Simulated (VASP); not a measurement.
# Vibrations of BiTeBr: a test of the settings, part 3 of 3

Aim: test the modes of BiTeBr against the numerical settings. The starting structure is a computed structure from the Materials Project.

VASP 6.6.1.

Results so far: reference A1 (2) 160.6 cm⁻¹; a 3×3×2 mesh A1 (2) 150.5 cm⁻¹; a cutoff of 240 eV A1 (2) 160.9 cm⁻¹.

**5. Modes with an 8×8×4 mesh**

Level of this step: LDA; plane waves and PAW (Bi_d, Te, Br) (VASP).

Against step 2 the input has an 8×8×4 mesh.

File INCAR:

```
SYSTEM = BiTeBr
PREC = Accurate
ENCUT = 450
EDIFF = 1E-08
NELM = 100
ISMEAR = 0
SIGMA = 0.03
LREAL = .FALSE.
ALGO = Normal
GGA = CA
NBANDS = 20
LORBIT = 11
LWAVE = .FALSE.
LCHARG = .FALSE.
KPAR = 2
IBRION = 8
LEPSILON = .TRUE.
ISIF = 2
```

File POSCAR:

```
BiTeBr
1.0
    4.2332381211      0.0000000000      0.0000000000
   -2.1166190606      3.6660917532      0.0000000000
    0.0000000000      0.0000000000      6.3058169207
Bi Te Br
1 1 1
Direct
    0.0000000000      0.0000000000      0.0065582121
    0.3333333333      0.6666666667      0.2814012277
    0.6666666667      0.3333333333      0.7120405602
```

File KPOINTS:

```
Automatic mesh
0
Gamma
8 8 4
0 0 0
```

Potentials, in the order of the species: Bi_d, Te and Br (LDA family, release 64).

Command:

```sh
> mpirun -np 2 vasp_std
```

The program printed:

```text
[... set-up lines as in an earlier step ...]
 entering main loop
       N       E                     dE             d eps       ncg     rms          rms(c)
DAV:   1     0.221112662704E+03    0.22111E+03   -0.11988E+04  1408   0.119E+03
DAV:   2     0.850032721861E+01   -0.21261E+03   -0.20578E+03  1624   0.311E+02
DAV:   3    -0.114606239305E+02   -0.19961E+02   -0.19636E+02  1700   0.105E+02
DAV:   4    -0.121039690155E+02   -0.64335E+00   -0.64241E+00  1640   0.216E+01
[...]
DAV:  12    -0.118577399596E+02    0.84660E-06   -0.39117E-06  1768   0.123E-02    0.879E-03
DAV:  13    -0.118577398445E+02    0.11516E-06   -0.12516E-06  1632   0.676E-03    0.174E-03
DAV:  14    -0.118577398413E+02    0.31869E-08   -0.84472E-08  1704   0.194E-03
   1 F= -.11857740E+02 E0= -.11857740E+02  d E =-.189729E-16
 Linear response reoptimize wavefunctions to high precision
DAV:   1    -0.118577398436E+02   -0.22787E-08   -0.63700E-09  1612   0.466E-04
DAV:   2    -0.118577398436E+02    0.20009E-10   -0.17526E-10  1000   0.112E-04
 Linear response G [H, r] |phi>, progress :
  Direction:   1
[...]
RMM:  12    -0.139397904749E+00    0.24759E-08    0.15216E-08 11012   0.495E-05    0.870E-07
 first order change of Fermi-energy  -0.94580E-04
 force on displaced ion       3 direction 1 :  -1.686  -0.000  -0.000
 Born effective charge ion    3 direction 1 :  -3.017  -0.000  -0.000
 Linear response progress:
  Degree of freedom:   6/  6
       N       E                     dE             d eps       ncg     rms          rms(c)
RMM:   1    -0.156339501141E+00   -0.15634E+00    0.11789E-01  3106   0.162E+00
RMM:   2    -0.155343849464E+00    0.99565E-03   -0.19801E-03  2444   0.300E-01    0.864E-02
RMM:   3    -0.155524112744E+00   -0.18026E-03   -0.28822E-04  2683   0.103E-01    0.547E-02
RMM:   4    -0.155650256156E+00   -0.12614E-03   -0.66187E-05  2578   0.435E-02    0.293E-02
[...]
RMM:  10    -0.155702599059E+00    0.23311E-06    0.76260E-07  2966   0.187E-04    0.327E-05
RMM:  11    -0.155702597014E+00    0.20447E-08   -0.11030E-07  2826   0.841E-05    0.653E-06
RMM:  12    -0.155702592119E+00    0.48953E-08   -0.53533E-08  3061   0.529E-05    0.313E-06
 first order change of Fermi-energy  -0.53371E+00
 force on displaced ion       3 direction 3 :   0.000  -0.000  -2.968
 Born effective charge ion    3 direction 3 :   0.000  -0.000  -2.135
 Born effective charges drift removed
 Linear response finished
```

The job ended after 7.6 min (2 MPI ranks of Intel Xeon 6975P-C (Granite Rapids), shared host; peak memory 1.4 GiB; 15 min of CPU time).

Parts of OUTCAR (step 5):

```text
  Total       -0.0038870     -0.0038870      0.0325254      0.0000000      0.0000000      0.0000000
  in kB       -0.0636374     -0.0636374      0.5324961      0.0000000      0.0000000      0.0000000
  external PRESSURE =       0.1350737 kB  Pullay stress =       0.0000000 kB

 POSITION                                       TOTAL-FORCE (eV/Angst)
 -----------------------------------------------------------------------------------
      0.00000      0.00000      0.04135         0.000000     -0.000000     -0.018476
     -0.00000      2.44406      1.77446        -0.000000      0.000000      0.007206
      2.11662      1.22203      4.49000        -0.000000     -0.000000      0.011271
 -----------------------------------------------------------------------------------
    total drift:                                0.000000      0.000000      0.000307

 MACROSCOPIC STATIC DIELECTRIC TENSOR (including local field effects in DFT)
 ------------------------------------------------------
          13.815549    -0.000000     0.000000
          -0.000000    13.815549     0.000000
           0.000000    -0.000000     9.394845
 ------------------------------------------------------

 MACROSCOPIC STATIC DIELECTRIC TENSOR IONIC CONTRIBUTION
 ------------------------------------------------------
          20.889890    -0.000000    -0.000000
          -0.000000    20.889890    -0.000000
          -0.000000    -0.000000     2.838815
 ------------------------------------------------------

[... 1 part as in an earlier step ...]

[... 1 further part left out ...]
```

With an 8×8×4 mesh the modes are A1 (2) 161.2, E (2) 117.5, A1 (1) 110.4, E (1) 77.4 cm⁻¹; the largest shift is +0.6 cm⁻¹, in A1 (2), from the reference.

**6. Modes with finite displacements**

Against step 2 the input has IBRION = 6, NFREE = 2, POTIM = 0.015 and no LEPSILON (also changed: NSW).

INCAR, as its differences from that of step 5:

```diff
@@ -15,4 +15,6 @@
 KPAR = 2
-IBRION = 8
-LEPSILON = .TRUE.
+IBRION = 6
+NFREE = 2
+POTIM = 0.015
+NSW = 1
 ISIF = 2
```

POSCAR is that of step 5.

File KPOINTS:

```
Automatic mesh
0
Gamma
6 6 4
0 0 0
```

Command:

```sh
> mpirun -np 2 vasp_std
```

The program printed:

```text
[... set-up lines as in an earlier step ...]
 entering main loop
       N       E                     dE             d eps       ncg     rms          rms(c)
[... 14 cycles as in an earlier step ...]
   1 F= -.11857196E+02 E0= -.11857196E+02  d E =-.203183E-17
[... from here on, the cycles between the ionic steps are left out ...]
   2 F= -.11856812E+02 E0= -.11856812E+02  d E =-.312683E-18
   3 F= -.11856812E+02 E0= -.11856812E+02  d E =-.311817E-18
   4 F= -.11856147E+02 E0= -.11856147E+02  d E =-.421691E-16
   5 F= -.11856177E+02 E0= -.11856177E+02  d E =-.348038E-19
   6 F= -.11856690E+02 E0= -.11856690E+02  d E =-.359975E-19
   7 F= -.11856690E+02 E0= -.11856690E+02  d E =-.361847E-19
   8 F= -.11856372E+02 E0= -.11856372E+02  d E =-.215136E-18
   9 F= -.11856338E+02 E0= -.11856338E+02  d E =-.142096E-16
  10 F= -.11857006E+02 E0= -.11857006E+02  d E =-.285711E-18
  11 F= -.11857006E+02 E0= -.11857006E+02  d E =-.284976E-18
  12 F= -.11856860E+02 E0= -.11856860E+02  d E =-.439597E-18
  13 F= -.11856860E+02 E0= -.11856860E+02  d E =-.772452E-17
 Finite differences progress:
  Degree of freedom:   6/  6
  Displacement:        2/  2
  Total:              12/ 12
```

Elapsed: 2.2 min, on 2 MPI ranks; peak memory 0.76 GiB.

OUTCAR, selected parts (step 6):

```text
  Total       -0.0489382     -0.0489382     -0.0767277      0.0000000      0.0000000     -0.0000000
  in kB       -0.8012004     -0.8012004     -1.2561616      0.0000000      0.0000000     -0.0000000
  external PRESSURE =      -0.9528541 kB  Pullay stress =       0.0000000 kB

 POSITION                                       TOTAL-FORCE (eV/Angst)
 -----------------------------------------------------------------------------------
      0.00000      0.00000      0.04135         0.000000     -0.000000     -0.036042
     -0.00000      2.44406      1.77446        -0.000000      0.000000     -0.008333
      2.11662      1.22203      4.47500         0.000000     -0.000000      0.044375
 -----------------------------------------------------------------------------------
    total drift:                                0.000000      0.000000      0.000501

  FREE ENERGIE OF THE ION-ELECTRON SYSTEM (eV)
  ---------------------------------------------------
  free  energy   TOTEN  =       -11.8568598258 eV

  energy  without entropy=      -11.8568598258  energy(sigma->0) =      -11.85685983

[... 2 parts as in an earlier step ...]

[... 1 further part left out ...]
[key lines of the parts left out:]
E-fermi :   4.5219
```

The last energy, forces and stress in OUTCAR belong to the last displaced cell, not to that of POSCAR.

With finite displacements the modes are A1 (2) 160.6, E (2) 117.6, A1 (1) 110.9, E (1) 77.6 cm⁻¹; the largest shift is +0.2 cm⁻¹, in E (1), from the reference.

**7. Comparison**

```
                 run  A1 (2)  E (2)  A1 (1)  E (1)                method  core minutes
           reference   160.6  117.6   110.9   77.4   perturbation theory          11.0
        a 3×3×2 mesh   150.5  121.8   112.3   73.7   perturbation theory           4.1
  a cutoff of 240 eV   160.9  117.9   111.3   77.5   perturbation theory          2.93
       an 8×8×4 mesh   161.2  117.5   110.4   77.4   perturbation theory          15.3
finite displacements   160.6  117.6   110.9   77.6  finite displacements          4.33
```

Modes are in cm⁻¹, degenerate ones as one, matched between runs by symmetry and order. A number in brackets counts the listed modes of one symmetry from the lowest. The symmetry labels come from an automatic analysis and can be wrong where levels nearly coincide. Core minutes are wall time times ranks of the run shown, on a shared host.

**8. Outcome**

| Property | Result |
| --- | --- |
| A1 (2), reference | 160.6 cm⁻¹ |
| E (1), reference | 77.4 cm⁻¹ |
| A1 (2), a 3×3×2 mesh | 150.5 cm⁻¹ |
| E (1), a 3×3×2 mesh | 73.7 cm⁻¹ |
| A1 (2), a cutoff of 240 eV | 160.9 cm⁻¹ |
| E (1), a cutoff of 240 eV | 77.5 cm⁻¹ |
| A1 (2), an 8×8×4 mesh | 161.2 cm⁻¹ |
| E (1), an 8×8×4 mesh | 77.4 cm⁻¹ |
| A1 (2), finite displacements | 160.6 cm⁻¹ |
| E (1), finite displacements | 77.6 cm⁻¹ |

The largest change comes with a 3×3×2 mesh: -10.1 cm⁻¹ in A1 (2). On finer settings the modes change by up to +0.6 cm⁻¹ in A1 (2) with an 8×8×4 mesh, not denser along every axis. Other changes move the modes by more: -10.1 cm⁻¹ in A1 (2) with a 3×3×2 mesh. The dielectric constants and Born charges in the logs aren't compared here; at a small gap they can be far off, and in a run without a gap they mean nothing. The frequencies are harmonic, and the splitting of polar modes by their long-range field is left out. Further runs on this material are not shown.

**Going back: too coarse a k mesh for the dielectric tensor**

The dielectric tensor of the phonon run in step 5 comes from a 8×8×4 mesh. It converges far more slowly with the k mesh than the energy does, because the transitions with the least energy weigh most and often lie in a small part of the zone. VASP doesn't warn of that, so only denser meshes can show it.

The rerun has a denser mesh (without the modes, to save time). Changes to INCAR:

```diff
-KPAR = 2
+KPAR = 16
-IBRION = 8
```

KPOINTS:

```
Automatic mesh
0
Gamma
16 16 8
0 0 0
```

KPAR shares the k points among the ranks. The runs side by side:

| run | k mesh | ε∞ xx | ε∞ zz | wall time |
| --- | --- | --- | --- | --- |
| first run | 8×8×4 | 13.816 | 9.395 | 7.6 min |
| the same again | 8×8×4 | 13.816 | 9.395 | 4 min |
| test | 12×12×6 | 13.857 | 9.172 | 3.9 min |
| rerun | 16×16×8 | 13.898 | 9.144 | 8.5 min |

The last two rows agree within 0.041 in ε∞, so these results are converged in this setting to about that. The first run was on 2 MPI ranks of Intel Xeon 6975P-C (Granite Rapids), shared host. The new runs used another build of VASP 6.6.1, on 16 MPI ranks of AMD EPYC (Zen 3) in a virtual machine, shared host.

ε∞ zz goes from 9.395 to 9.144 (-2.7 %). The new values replace the first ones. The other numbers above are still those of the first settings.

[Lines on the potential files, build, host, timing and source positions are cut from VASP's logs without a mark.]

[Logs are printed without paths, hosts, clocks, repeated set-up lines and the standing remarks that a program may print on its own settings, such as how far it seeks lower states.]

[Hosts, paths, dates, database ids (printed as entryN), source tags and the programs' standing remarks are cut or masked in the printed files.]
